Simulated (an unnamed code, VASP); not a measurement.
# Cross-check of AlIn2N3 between VASP and the unnamed code, part 2 of 2

Wanted: the spread between two codes on one cell, functional and k mesh. The cell is taken from a series of runs on this material, whose earlier steps may have relaxed, scaled, displaced or heated it; both programs get it as it stands.

VASP 6.6.1 and the unnamed code.

So far: Starting point; VASP: G0W0 gap, PBE, DFT+U.

### 3. The unnamed code: G0W0 gap, PBE, DFT+U

Level of this step: the unnamed code beside VASP: G0W0 on Kohn-Sham DFT, plane waves, PBE, DFT+U (unnamed code).

The unnamed code runs on its PAW soft_1 files.

The same cell, functional and mesh now go to the unnamed code, which takes its cutoff from its data sets.

The input, input.yaml:

```yaml
crystal:
  lattice:
    - [5.1481021059, -2.9628729689, 0.0]
    - [5.1481021059, 2.9628729689, 0.0]
    - [0.0, 0.0, 5.500038]
  atoms:
    - { symbol: Al, position: [0.341243, 0.658757, 0.989218] }
    - { symbol: Al, position: [0.658757, 0.341243, 0.489218] }
    - { symbol: In, position: [0.988295, 0.335413, 0.987121] }
    - { symbol: In, position: [0.664587, 0.011705, 0.987121] }
    - { symbol: In, position: [0.011705, 0.664587, 0.487121] }
    - { symbol: In, position: [0.335413, 0.988295, 0.487121] }
    - { symbol: "N", position: [0.968855, 0.332959, 0.385637] }
    - { symbol: "N", position: [0.667041, 0.031145, 0.385637] }
    - { symbol: "N", position: [0.031145, 0.667041, 0.885637] }
    - { symbol: "N", position: [0.332959, 0.968855, 0.885637] }
    - { symbol: "N", position: [0.368643, 0.631357, 0.337266] }
    - { symbol: "N", position: [0.631357, 0.368643, 0.837266] }
kpoints:
  mp_grid: { grid: [3, 3, 2] }
hamiltonian:
  xc: pbe
  hubbard:
    projectors: ortho-atomic
    sites: [{ species: In, l: d, u_eff: 4.0 }]
  pseudopotentials: { kind: paw, paw: { folder: soft_1 } }
scf:
  occupations: { method: fixed }
gw:
  n_empty_bands: 699
  ecut_chi: 150.0
  qp_bands: [v4, c4]
  qp_kpoints: band_edges
  screening: { model: contour_deformation }
```

On the command line:

```sh
$ dft run input.yaml --threads 2 --pin off --max-ram 92160MiB --backend cuda --events-out ev --progress --plain --runs-dir out --devices 1 --max-vram 13GiB
```

Numbers of over 12 decimals in the logs are rounded to 6 here.

The log of the run:

```text
GPUs: using 1 of 1 available (devices: 1).
Engine: dft, x86_64-unknown-linux-gnu
Pseudopotentials: kind: paw
Pseudopotential: Al, paw, valence charge 3, recommended cutoff 420 eV (normal), soft_1/Al.paw
Pseudopotential: In, paw, valence charge 13, recommended cutoff 420 eV (normal), soft_1/In.paw
Pseudopotential: N, paw, valence charge 5, recommended cutoff 420 eV (normal), soft_1/N.paw
Functional definition: PBE
  parameter kappa = 0.804
  parameter beta = 0.066725
  exchange = pbe_x(kappa = kappa, mu = beta*pi^2/3)
  correlation = pbe_c(beta = beta)
device memory: the entry about to start is reckoned to put 2.1 GiB on a device that reports 64.0 GiB free (of which the cap on the GPU budget leaves the run 13.0 GiB)
GPU FFT provider: cuFFT
GPU libraries: cuBLAS 13.8.2, cuFFT 12.4.0, cuSOLVER 12.3.4
Crystal: 12 atoms, lattice volume = 167.786 Å³
Basis set: ecut = 420 eV, 3247 PW (Γ)
Bands: 56, of which v1, the nominal top of the filled ones, is band 44 counted from 1 (43 counted from 0)
Symmetry: 4 space group operations
Space group: Cmc21 (ITA 36), of the structure as read, at distance tolerance 5.5e-5 Å
k-points: 8 of 18
Non-local potential: Al, projectors of the file, l = 0: 2, l = 1: 2, l = 2: 1
Non-local potential: In, projectors of the file, l = 0: 2, l = 1: 2, l = 2: 2, l = 3: 1
Non-local potential: N, projectors of the file, l = 0: 2, l = 1: 2, l = 2: 1
PAW form: soft (Blöchl's): semilocal exchange-correlation on the pseudo side does not see the compensation charge
PAW one-centre angular grid: Al, 110 points (default); XC on 64 Gauss nodes
PAW one-centre angular grid: In, 590 points (default); XC on 64 Gauss nodes
PAW one-centre angular grid: N, 110 points (default); XC on 64 Gauss nodes
Initial density: superposition of atomic densities (chi_scale 0.1, normalization cell, long waves of neutral atoms under a Hubbard term (reshape's long-wave potential 0.07 eV rms, cloud 2.13 Å wide))
Initial wavefunctions: pseudopotential atomic-orbital guess
GPU buffer pool allocated for 64000 grid points (all kernels)
GPU transforms: local potential and band sums: pruned to the plane-wave sphere, on 40×40×40
Functional: x = pbe(κ = 0.804, μ = 0.219515), c = pbe(β = 0.066725)
SCF iter   1: F=—  HF=-25779.273462 eV  |F-HF|=—  |Δ(HF+E_count)|=         —  Δρ=8.84e-2  dr2=1.69e1  ethr=3.10e-3  ⟨swp⟩=5.0  Hψ=1446  notcnv=0  defer=71
preconditioner: auto → Resta (q_TF=auto, 2.450 Å⁻¹)  ε∞=3.9  [insulator: Δε(μ)=1.825 eV  Ē_g=15.743 eV  n_scr=46 (ndim 8)  ℏωp=26.9 eV  f_vac=0.000  ε∞_Penn≈3.9]
SCF iter   2: F=—  HF=-25775.144337 eV  |F-HF|=—  |Δ(HF+E_count)|=    4.13e0  Δρ=3.83e-2  dr2=1.37e0  ethr=3.10e-3  ⟨swp⟩=3.0  Hψ=784  notcnv=0  defer=78
SCF iter   3: F=—  HF=-25774.920619 eV  |F-HF|=—  |Δ(HF+E_count)|=   2.24e-1  Δρ=1.82e-2  dr2=4.26e-1  ethr=1.56e-3  ⟨swp⟩=2.0  Hψ=428  notcnv=0  defer=76
SCF iter   4: F=—  HF=-25774.871294 eV  |F-HF|=—  |Δ(HF+E_count)|=   4.93e-2  Δρ=1.97e-3  dr2=7.88e-3  ethr=4.84e-4  ⟨swp⟩=3.0  Hψ=606  notcnv=0  defer=80
SCF iter   5: F=—  HF=-25774.876560 eV  |F-HF|=—  |Δ(HF+E_count)|=   5.27e-3  Δρ=8.71e-4  dr2=1.04e-3  ethr=8.95e-6  ⟨swp⟩=2.1  Hψ=759  notcnv=0  defer=80
SCF iter   6: F=—  HF=-25774.877593 eV  |F-HF|=—  |Δ(HF+E_count)|=   1.03e-3  Δρ=3.57e-4  dr2=2.53e-4  ethr=1.19e-6  ⟨swp⟩=2.9  Hψ=767  notcnv=0  defer=80
SCF iter   7: F=—  HF=-25774.877616 eV  |F-HF|=—  |Δ(HF+E_count)|=   2.28e-5  Δρ=2.08e-4  dr2=8.48e-5  ethr=2.88e-7  ⟨swp⟩=2.0  Hψ=599  notcnv=0  defer=52
SCF iter   8: F=—  HF=-25774.877619 eV  |F-HF|=—  |Δ(HF+E_count)|=   2.58e-6  Δρ=6.98e-5  dr2=9.46e-6  ethr=9.64e-8  ⟨swp⟩=2.2  Hψ=578  notcnv=0  defer=40
SCF iter   9: F=—  HF=-25774.877621 eV  |F-HF|=—  |Δ(HF+E_count)|=   1.96e-6  Δρ=1.42e-5  dr2=3.63e-7  ethr=1.08e-8  ⟨swp⟩=2.0  Hψ=552  notcnv=0  defer=41
SCF iter  10: F=-25774.877621 eV  HF=-25774.877621 eV  |F-HF|=1.68e-9  |Δ(HF+E_count)|=   1.13e-7  Δρ=1.67e-6  dr2=4.89e-9  ethr=1.14e-10  ⟨swp⟩=11.8  Hψ=1785  notcnv=0
SCF 1 converged in 10 iterations: F = -25774.877621 eV  dr2 = 4.89e-9
  greatest PAW one-centre occupation: 0.985 electrons in one spin orbital (limit 2), on the In atom at site 5 (counted from 0), in its partial waves of l = 2
device memory: the entry about to start is reckoned to put 2.6 GiB on a device that reports 63.9 GiB free (of which the cap on the GPU budget leaves the run 13.0 GiB)
NSCF: frozen V_eff on 8 k-points
the band table was solved once the SCF had ended and its energy, with any forces and stress, was formed, with the checks that follow a solve (1243 applications of the Hamiltonian). They found nothing against the state; the energy, forces and stress were not computed again (output.eigenvalues in the input reference)
device memory: the entry about to start is reckoned to put 6.8 GiB on a device that reports 64.0 GiB free (of which the cap on the GPU budget leaves the run 13.0 GiB)
NSCF: frozen V_eff on 8 k-points
G₀W₀ screening: q 1/8
[... further progress lines ...]
[...]
E sigma→0 (E₀):  -25774.877621 eV
Fermi energy:    8.591201 eV
--- Per-component energies (eV) ---
  E_band       = -76.219523
  E_kinetic    = 1694.577068
  E_local      = -5481.566622  (includes V_loc(G=0)·N_el)
  E_nonlocal   = 1543.515655
  E_hartree    = 2181.019945
  E_xc         = -1000.115916
  E_vxc        = -863.907216  (∫ρ·V_xc dr)
  E_hubbard    = 0.160334  (on-site DFT+U / exact-exchange correction)
  E_vhub       = -79.518560  (the Hubbard potential's part of the band-sum identity)
  E_paw        = -18554.652209  (= ΣΔE_a)
  E_vpaw       = -1251.364523  (= ΣTr[D̂ρ^β])
  E_aug_tail   = 0.005416  (compensation charges beyond the density's cutoff)
  E_ewald      = -6157.821293
  E_smearing   = -0.000000  (= −TS)
  E_closure    = -0.000000  (closes the sum)
  Σ components = -25774.877621   (vs F -25774.877621, Δ=0.00e0)
--- Band table (eV; the first three rows and the last of 8) ---
  k-point 0: bands = [... 40 lower, 8.0121, 8.5527, 8.5811, 8.5912, 9.5096, 12.0537, 13.6003, 13.9555, ... 8 higher]
  k-point 1: bands = [... 40 lower, 8.2742, 8.2742, 8.3670, 8.3670, 11.7740, 11.7740, 14.4720, 14.4720, ... 8 higher]
  k-point 2: bands = [... 40 lower, 7.4986, 7.8541, 8.2664, 8.2992, 11.2468, 13.0166, 13.1780, 13.8141, ... 8 higher]
  k-point 7: bands = [... 40 lower, 7.6052, 7.6052, 7.9017, 7.9017, 12.6305, 12.6305, 12.7875, 12.7875, ... 8 higher]
Occupation matrices written to <dir>
--- G₀W₀: contour deformation, 7 samples at zero and on the imaginary axis and 1 off it, 18 q-points, 699 empty bands' worth ---
  eigenvalues of the whole cell's RPA ε∞ on this k-mesh (on a slab, of 1 + 4πα/V) = 13.3599, 13.5500, 13.7893; static W/v taken at q = 0 is 0.073971
  bands read: the sum over 743 bands ends inside a degenerate multiplet in 4 slots, whose members it reads at an even weight; the widest, k=1: bands 743 to 744 (counted from 1) at 1/2 each
  gw.qp_kpoints: band_edges: 7 of 8 stored k-points solved, in 1 pass; an edge of the gap read off the rows below is read off those points alone
    valence top: of the k-points left out ik 5 came nearest to being solved in a further pass, in band 44 (counted from 1, as in the quasiparticle table): it holds the edge there only if its correction is more favourable than any solved in that band by at least 0.558 eV; those differ by 0.075 eV
    conduction bottom: of the k-points left out ik 5 came nearest to being solved in a further pass, in band 46 (counted from 1, as in the quasiparticle table): it holds the edge there only if its correction is more favourable than any solved in that band by at least 3.112 eV; those differ by 0.211 eV
    ik  band        ε_KS         Σx   Σc(E_QP)       V_xc       Z   E_QP_lin       E_QP  E_QP is
     0    41      8.0121   -21.2094     3.0711   -17.7053  0.7006     7.5649     7.5790  root
     0    42      8.5527   -21.6218     3.1136   -18.1117  0.7003     8.1449     8.1562  root
     0    43      8.5811   -21.5690     2.9239   -18.2738  0.7025     8.2002     8.2098  root
     0    44      8.5912   -21.7535     2.9399   -18.4492  0.7023     8.2177     8.2268  root
     0    45      9.5096   -11.1709    -3.3366   -14.7302  0.7396     9.7351     9.7323  root
     0    46     12.0537    -9.8219    -4.4149   -14.5688  0.7463    12.3933    12.3857  root
     0    47     13.6003    -7.2740    -4.4166   -11.8487  0.7484    13.7599    13.7584  root
     0    48     13.9555    -6.5586    -4.3994   -11.0240  0.7540    14.0217    14.0214  root
     1    41      8.2742   -21.4338     3.0320   -17.9931  0.7013     7.8533     7.8655  root
     1    42      8.2742   -21.4338     3.0320   -17.9931  0.7013     7.8533     7.8655  root
     1    43      8.3670   -21.3961     2.9637   -18.0432  0.7011     7.9669     7.9777  root
     1    44      8.3670   -21.3961     2.9637   -18.0432  0.7011     7.9669     7.9777  root
     1    45     11.7740   -11.0435    -4.0054   -15.4037  0.7320    12.1372    12.1288  root
     1    46     11.7740   -11.0435    -4.0054   -15.4037  0.7320    12.1372    12.1288  root
     1    47     14.4720    -9.6709    -5.0707   -15.1631  0.7263    14.9078    14.8935  root
     1    48     14.4720    -9.6709    -5.0707   -15.1631  0.7263    14.9078    14.8935  root
     2    41      7.4986   -20.6874     3.1835   -17.0371  0.6956     7.0143     7.0318  root
     2    42      7.8541   -20.7539     3.0214   -17.2923  0.6994     7.3989     7.4139  root
     2    43      8.2664   -21.3818     3.0384   -17.9396  0.7008     7.8507     7.8626  root
     2    44      8.2992   -21.3918     3.1519   -17.8205  0.6994     7.8668     7.8799  root
     2    45     11.2468   -11.9339    -3.5501   -15.8040  0.7265    11.5736    11.5668  root
     2    46     13.0166   -10.8792    -4.5347   -15.8634  0.7219    13.4819    13.4660  root
     2    47     13.1780   -10.7847    -4.6489   -15.8889  0.7252    13.6495    13.6334  root
     2    48     13.8141    -9.4946    -4.6937   -14.5522  0.7363    14.1876    14.1780  root
[...]
7    41      7.6052   -20.8513     3.2335   -17.1467  0.6957     7.1162     7.1341  root
     7    42      7.6052   -20.8513     3.2335   -17.1467  0.6957     7.1162     7.1341  root
     7    43      7.9017   -20.8225     3.0141   -17.3695  0.7000     7.4480     7.4628  root
     7    44      7.9017   -20.8225     3.0141   -17.3695  0.7000     7.4480     7.4628  root
     7    45     12.6305    -8.9392    -4.2625   -13.4405  0.7428    12.8729    12.8693  root
     7    46     12.6305    -8.9392    -4.2625   -13.4405  0.7428    12.8729    12.8693  root
     7    47     12.7875    -9.6539    -4.4221   -14.4075  0.7348    13.1267    13.1190  root
     7    48     12.7875    -9.6539    -4.4221   -14.4075  0.7348    13.1267    13.1190  root
```

Elapsed: 18 s, on 1 × NVIDIA H100 80GB HBM3 (shared by up to 6 runs) with 2 threads of AMD EPYC 7R13 (Zen 3), shared host; peak memory 2.1 GiB.

The column dr2 measures how far the density is from self-consistency, as an energy; F and HF (Harris–Foulkes) agree once it is small.

### 4. Side by side

Known differences besides the potentials themselves: U acts on the PAW sphere in VASP and on atomic orbitals in the unnamed code, so only states and trends compare; fixed occupations in the unnamed code, narrow Gaussian smearing in VASP; the cutoff is 420 eV in the unnamed code and 450 eV in VASP; the unnamed code integrates over frequency by contour deformation, VASP on a grid of NOMEGA points; the unnamed code's G0W0 levels solve the quasiparticle equation, VASP's are linearised. Total energies have different zeros and are not compared.

Both answers:

```
                   quantity  unnamed  VASP  difference
  G0W0 gap on the mesh (eV)    1.51  1.60       -0.09
Kohn-Sham gap under it (eV)    0.92  1.15       -0.23
```

### 5. Outcome

| Item | Value |
| --- | --- |
| difference in G0W0 gap on the mesh (G0W0 gap, PBE, DFT+U) | -0.094 eV |

In words: The difference in G0W0 gap on the mesh is -0.094 eV (G0W0 gap, PBE, DFT+U). How closely two codes agree says nothing of how well the functional describes the real material.

[Lines on the potential files, build, host, timing and source positions are cut from VASP's logs without a mark.]

[Logs are printed without paths, hosts, clocks, repeated set-up lines and the standing remarks that a program may print on its own settings, such as how far it seeks lower states.]

[Hosts, paths, dates, database ids (printed as entryN), source tags and the programs' standing remarks are cut or masked in the printed files.]
